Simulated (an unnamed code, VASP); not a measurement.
# Cross-check of PtSeS between VASP and the unnamed code, part 2 of 2

Wanted: the spread between two codes on one cell, functional and k mesh. The cell is taken from a series of runs on this material, whose earlier steps may have relaxed, scaled, displaced or heated it; both programs get it as it stands.

VASP 6.6.1 and the unnamed code.

So far: The structure; VASP: zone-centre phonons, PBEsol.

### 3. The unnamed code: zone-centre phonons, PBEsol

Level of this step: the unnamed code beside VASP: Kohn-Sham DFT, plane waves, PBEsol (unnamed code).

The unnamed code runs on its PAW soft_1 files.

The same cell, functional and mesh now go to the unnamed code, which takes its cutoff from its data sets.

File input.yaml:

```yaml
crystal:
  lattice:
    - [3.7244611106, 0.0, 0.0]
    - [-1.8622305553, 3.1315319779, 0.0]
    - [0.0, 0.0, 30.0]
  atoms:
    - { symbol: Pt, position: [0.0003132497, 0.0006264995, 0.3336310246] }
    - { symbol: S, position: [0.3361304472, 0.6722608944, 0.3724377486] }
    - { symbol: Se, position: [0.6635563031, 0.3271126061, 0.2905978936] }
  periodic: [true, true, false]
kpoints:
  mp_grid: { grid: [9, 9, 1] }
hamiltonian:
  xc: pbesol
  pseudopotentials: { kind: paw, paw: { folder: soft_1 }, xc_functional: pbe }
scf:
  occupations: { method: fixed }
output:
  eigenvalues: true
phonons:
  method: dfpt
```

Command:

```bash
$ dft run input.yaml --threads 4 --pin off --max-ram 16384MiB --backend cpu --events-out ev --progress --plain --runs-dir out
```

Numbers of over 12 decimals in the logs are rounded to 6 here.

The program printed:

```text
zone centre: on kpoints.mp_grid the ground state, and the responses unless they are solved on pairs of k-points, stand on 25 of the mesh's 81 k-points, reduced under 2 symmetry operations, with k and −k counted as one. Each operation leaves every solved displacement unchanged or reverses it
Engine: dft, aarch64-unknown-linux-gnu
Pseudopotentials: kind: paw
Pseudopotential: Pt, paw, valence charge 18, recommended cutoff 420 eV (normal), soft_1/Pt.paw
Pseudopotential: S, paw, valence charge 6, recommended cutoff 420 eV (normal), soft_1/S.paw
Pseudopotential: Se, paw, valence charge 16, recommended cutoff 420 eV (normal), soft_1/Se.paw
Functional definition: PBEsol
  exchange = pbesol_x
  correlation = pbesol_c
Crystal: 3 atoms, lattice volume = 349.898 Å³
Basis set: ecut = 420 eV, 6821 PW (Γ), exchange–correlation on 50×50×432 points (8 copies of the dense FFT grid, shifted against one another)
Bands: 24, of which v1, the nominal top of the filled ones, is band 20 counted from 1 (19 counted from 0)
Symmetry: 2 space group operations
k-points: 25 of 81 (time reversal used)
Non-local potential: Pt, projectors of the file, l = 0: 3, l = 1: 2, l = 2: 2, l = 3: 1
Non-local potential: S, projectors of the file, l = 0: 2, l = 1: 2, l = 2: 1
Non-local potential: Se, projectors of the file, l = 0: 2, l = 1: 2, l = 2: 3, l = 3: 1
PAW form: soft (Blöchl's): semilocal exchange-correlation on the pseudo side does not see the compensation charge
PAW frozen core: Pt, regenerated for the run's functional, and the local potential with it (the file was generated under x = pbe(κ = 0.804, μ = 0.219515), c = pbe(β = 0.066725))
PAW frozen core: S, regenerated for the run's functional, and the local potential with it (the file was generated under x = pbe(κ = 0.804, μ = 0.219515), c = pbe(β = 0.066725))
PAW frozen core: Se, regenerated for the run's functional, and the local potential with it (the file was generated under x = pbe(κ = 0.804, μ = 0.219515), c = pbe(β = 0.066725))
PAW one-centre angular grid: Pt, 590 points (default); XC on 64 Gauss nodes
PAW one-centre angular grid: S, 110 points (default); XC on 64 Gauss nodes
PAW one-centre angular grid: Se, 590 points (default); XC on 64 Gauss nodes
Initial density: superposition of atomic densities (neutral atoms: chi_scale 0, normalization atom)
Initial wavefunctions: pseudopotential atomic-orbital guess
Functional: x = pbesol(κ = 0.804, μ = 0.123457), c = pbesol(β = 0.046)
SCF iter   1: F=—  HF=-18696.706677 eV  |F-HF|=—  |Δ(HF+E_count)|=         —  Δρ=3.73e-2  dr2=5.78e0  ethr=3.10e-3  ⟨swp⟩=7.0  Hψ=3120  notcnv=0  defer=49
preconditioner: auto → Resta (q_TF=auto, 1.901 Å⁻¹)  ε∞=2.1  [insulator: Δε(μ)=1.636 eV  Ē_g=9.037 eV  n_scr=18 (ndim 8)  ℏωp=9.3 eV  f_vac=0.791  ε∞_Penn≈2.1  vacuum switching on, ρ_ref=5.9e-3 e/Å³]
SCF iter   2: F=—  HF=-18696.342814 eV  |F-HF|=—  |Δ(HF+E_count)|=   3.64e-1  Δρ=2.40e-2  dr2=4.26e0  ethr=3.10e-3  ⟨swp⟩=4.4  Hψ=1850  notcnv=0  defer=49
SCF iter   3: F=—  HF=-18695.607364 eV  |F-HF|=—  |Δ(HF+E_count)|=   7.35e-1  Δρ=8.86e-3  dr2=3.09e-1  ethr=3.10e-3  ⟨swp⟩=4.2  Hψ=1474  notcnv=0  defer=50
SCF iter   4: F=—  HF=-18695.629525 eV  |F-HF|=—  |Δ(HF+E_count)|=   2.22e-2  Δρ=6.47e-3  dr2=5.57e-1  ethr=7.73e-4  ⟨swp⟩=4.2  Hψ=1428  notcnv=0  defer=50
SCF iter   5: F=—  HF=-18695.576823 eV  |F-HF|=—  |Δ(HF+E_count)|=   5.27e-2  Δρ=1.08e-3  dr2=1.23e-2  ethr=7.73e-4  ⟨swp⟩=3.5  Hψ=936  notcnv=0  defer=50
SCF iter   6: F=—  HF=-18695.575423 eV  |F-HF|=—  |Δ(HF+E_count)|=   1.40e-3  Δρ=4.10e-4  dr2=1.85e-3  ethr=3.08e-5  ⟨swp⟩=4.2  Hψ=1442  notcnv=0  defer=50
SCF iter   7: F=—  HF=-18695.575296 eV  |F-HF|=—  |Δ(HF+E_count)|=   1.27e-4  Δρ=8.82e-5  dr2=3.37e-5  ethr=4.64e-6  ⟨swp⟩=3.1  Hψ=1062  notcnv=0  defer=50
SCF iter   8: F=—  HF=-18695.575320 eV  |F-HF|=—  |Δ(HF+E_count)|=   2.45e-5  Δρ=2.76e-5  dr2=2.25e-6  ethr=8.41e-8  ⟨swp⟩=3.4  Hψ=1291  notcnv=0  defer=50
SCF iter   9: F=—  HF=-18695.575423 eV  |F-HF|=—  |Δ(HF+E_count)|=   1.02e-4  Δρ=4.87e-6  dr2=1.21e-7  ethr=5.62e-9  ⟨swp⟩=3.0  Hψ=1164  notcnv=0  defer=50
SCF iter  10: F=—  HF=-18695.575423 eV  |F-HF|=—  |Δ(HF+E_count)|=   1.48e-7  Δρ=1.43e-6  dr2=7.69e-9  ethr=3.03e-10  ⟨swp⟩=3.2  Hψ=1235  notcnv=0  defer=50
SCF iter  11: F=—  HF=-18695.575423 eV  |F-HF|=—  |Δ(HF+E_count)|=   8.23e-9  Δρ=3.47e-7  dr2=3.27e-10  ethr=1.92e-11  ⟨swp⟩=3.2  Hψ=1361  notcnv=0  defer=50
SCF iter  12: F=-18695.575423 eV  HF=-18695.575423 eV  |F-HF|=1.24e-10  |Δ(HF+E_count)|=  4.73e-11  Δρ=1.09e-7  dr2=5.76e-11  ethr=1.00e-12  ⟨swp⟩=25.8  Hψ=6790  notcnv=0
SCF 1 converged in 12 iterations: F = -18695.575423 eV  dr2 = 5.76e-11
  greatest PAW one-centre occupation: 1.000 electrons in one spin orbital (limit 2), on the Pt atom at site 0 (counted from 0), in its partial waves of l = 0
DFPT response loops at Γ: preconditioner auto → none (the input reference at scf.mixing.eps_inf says where Resta's filter doesn't serve); β = 0.50; Broyden in place of MSR1
SCF converged after 12 iterations
Free energy (F): -18695.575423 eV
Harris-Foulkes:  -18695.575423 eV  (|F-HF|=1.24e-10)
Internal energy: -18695.575423 eV  (E = F + TS)
E sigma→0 (E₀):  -18695.575423 eV
Fermi energy:    -5.941359 eV
--- Per-component energies (eV) ---
  E_band       = -1334.344054
  E_kinetic    = 810.518158
  E_local      = -83703.173551  (includes V_loc(G=0)·N_el)
  E_nonlocal   = -111.271117
  E_hartree    = 41315.701059
  E_xc         = -402.552289
  E_vxc        = -442.414747  (∫ρ·V_xc dr)
  E_paw        = -12024.433800  (= ΣΔE_a)
  E_vpaw       = -519.406448  (= ΣTr[D̂ρ^β])
  E_aug_tail   = 0.000773  (compensation charges beyond the density's cutoff)
  E_ewald      = 35418.277910
  E_core_change = 1.357432  (= ΣΔE_core)
  E_smearing   = -0.000000  (= −TS)
  E_closure    = 0.000000  (closes the sum)
  Σ components = -18695.575423   (vs F -18695.575423, Δ=0.00e0)
--- Band table (eV; the first three rows and the last of 25) ---
  k-point 0: bands = [... 16 lower, -7.1012, -6.5668, -6.3531, -6.1417, -2.9214, -2.9145, -1.2003, -0.4867]
  k-point 1: bands = [... 16 lower, -7.5302, -6.4712, -6.3265, -6.0091, -3.6688, -3.1246, -0.8328, -0.0582]
  k-point 2: bands = [... 16 lower, -8.0784, -6.5049, -6.4582, -5.9707, -4.5064, -3.3660, -0.2074, -0.0081]
  k-point 24: bands = [... 16 lower, -8.4036, -7.5710, -7.3036, -6.2273, -4.2727, -3.8462, 0.4513, 0.9936]
--- Phonons (Γ-DFPT): 9 representative perturbations + reference, on 25 of 81 k-points (Σ response iterations 46) ---
  k mesh reduced under 2 symmetry operations, with k and −k counted as one. Each operation leaves every solved displacement unchanged or reverses it
  ASR residual: 3.952e-4 → 0.000e0 eV/Å²; symmetrization residual: 9.673e-6 eV/Å²
  ASR residual per site (eV/Å²): 3.95e-4 8.29e-5 1.10e-4
  Γ frequencies (cm⁻¹): 0.00 0.00 0.00 203.97 208.21 222.37 278.97 290.31 314.22
  non-analytic LO–TO correction: not included (Born effective charges unavailable; polar crystals: no LO–TO splitting at Γ)
```

Elapsed: 72 s, on 4 threads of Arm Neoverse V2, shared host; peak memory 1.2 GiB.

### 4. Comparison

Known differences besides the potentials themselves: fixed occupations in the unnamed code, narrow Gaussian smearing in VASP; the unnamed code cuts the interaction across the vacuum, VASP repeats the sheet with a dipole correction (LDIPOL); the data sets hold 40 valence electrons in the unnamed code (on its PAW soft_1 files) and 22 in VASP; the cutoff is 420 eV in the unnamed code and 500 eV in VASP; the unnamed code makes its cores anew for this functional, VASP keeps those of its PBE data sets. Total energies have different zeros and are not compared.

The two programs side by side:

```
             quantity  unnamed  VASP  difference
optical mode 1 (cm⁻¹)   204.0  204.6     -0.32 %
optical mode 2 (cm⁻¹)   208.2  208.8     -0.29 %
optical mode 3 (cm⁻¹)   222.4  223.3     -0.40 %
optical mode 4 (cm⁻¹)   279.0  278.8     +0.05 %
optical mode 5 (cm⁻¹)   290.3  290.2     +0.02 %
optical mode 6 (cm⁻¹)   314.2  315.5     -0.42 %
```

Modes are paired by rising frequency, not by their patterns, so a pair may set unlike modes beside each other; they are those without the splitting of longitudinal modes. Where the cell holds vacuum, a pressure given here is an average over it and none of the material.

### 5. What came out

```yaml
r_m_s_difference_of_the_optical_zone_centre_modes_each_program_s_sorted_by_frequency_zone_centre_phonons_pbesol: 0.75 cm⁻¹
```

In words: The r.m.s. difference of the optical zone-centre modes, each program's sorted by frequency is 0.75 cm⁻¹ (zone-centre phonons, PBEsol). The data sets hold unlike numbers of valence electrons (40 in the unnamed code and 22 in VASP), so part of the differences may come from the potentials. Such differences can come from data sets, numerical settings and the points named under the comparisons, not from the functional's error against experiment.

### A check: the dipole correction in a response run

The run discussed here is shown in an earlier part, not in this one.

The input of VASP's phonon run of PtSeS at PBEsol combines linear response (IBRION = 8) with the dipole correction (LDIPOL). VASP doesn't warn of that, but in this version the combination can spoil the modes that move atoms along the normal.

The rerun leaves the dipole correction out. Changes to INCAR:

```diff
-LDIPOL = .TRUE.
-IDIPOL = 3
-DIPOL = 0.5 0.5 0.332
-LVHAR = .TRUE.
-KPAR = 2
+KPAR = 8
```

KPAR shares the k points among the ranks. The runs side by side:

| run | LDIPOL |
| --- | --- |
| first run | on |
| rerun | off |
| finite displacements | on |

The modes in cm⁻¹, with imaginary ones negative and each column sorted, so that a row need not be the same vibration throughout:

| no. | first run | rerun | finite displacements | unnamed code, unchanged |
| --- | --- | --- | --- | --- |
| 1 | -2.3 | -0.1 | -0.1 | 0.0 |
| 2 | -0.1 | 0.0 | 0.0 | 0.0 |
| 3 | 0.0 | 0.0 | 0.0 | 0.0 |
| 4 | 204.6 | 204.6 | 204.7 | 204.0 |
| 5 | 208.8 | 208.8 | 208.8 | 208.2 |
| 6 | 223.3 | 223.3 | 223.2 | 222.4 |
| 7 | 278.8 | 278.8 | 278.9 | 279.0 |
| 8 | 290.2 | 290.3 | 290.3 | 290.3 |
| 9 | 315.5 | 314.5 | 314.6 | 314.2 |

Finite displacements (IBRION = 6) are an independent check, and do work with the dipole correction. Row by row, the rerun and that check differ by at most 0.2 cm⁻¹. The first run was on 2 MPI ranks of Intel Xeon Platinum 8375C at 2.90GHz (Ice Lake), shared host. The new runs used another build of VASP 6.6.1, on 8 MPI ranks of AMD EPYC (Zen 4) in a virtual machine, shared host.

Row by row, the first run and the rerun differ by at most 2.3 cm⁻¹. Row by row, the rerun and the unnamed code differ by at most 1.0 cm⁻¹. The other numbers above are still those of the first settings.

[Lines on the potential files, build, host, timing and source positions are cut from VASP's logs without a mark.]

[Logs are printed without paths, hosts, clocks, repeated set-up lines and the standing remarks that a program may print on its own settings, such as how far it seeks lower states.]

[Hosts, paths, dates, database ids (printed as entryN), source tags and the programs' standing remarks are cut or masked in the printed files.]

[VASP runs that did not converge can be left out without a line of their own.]
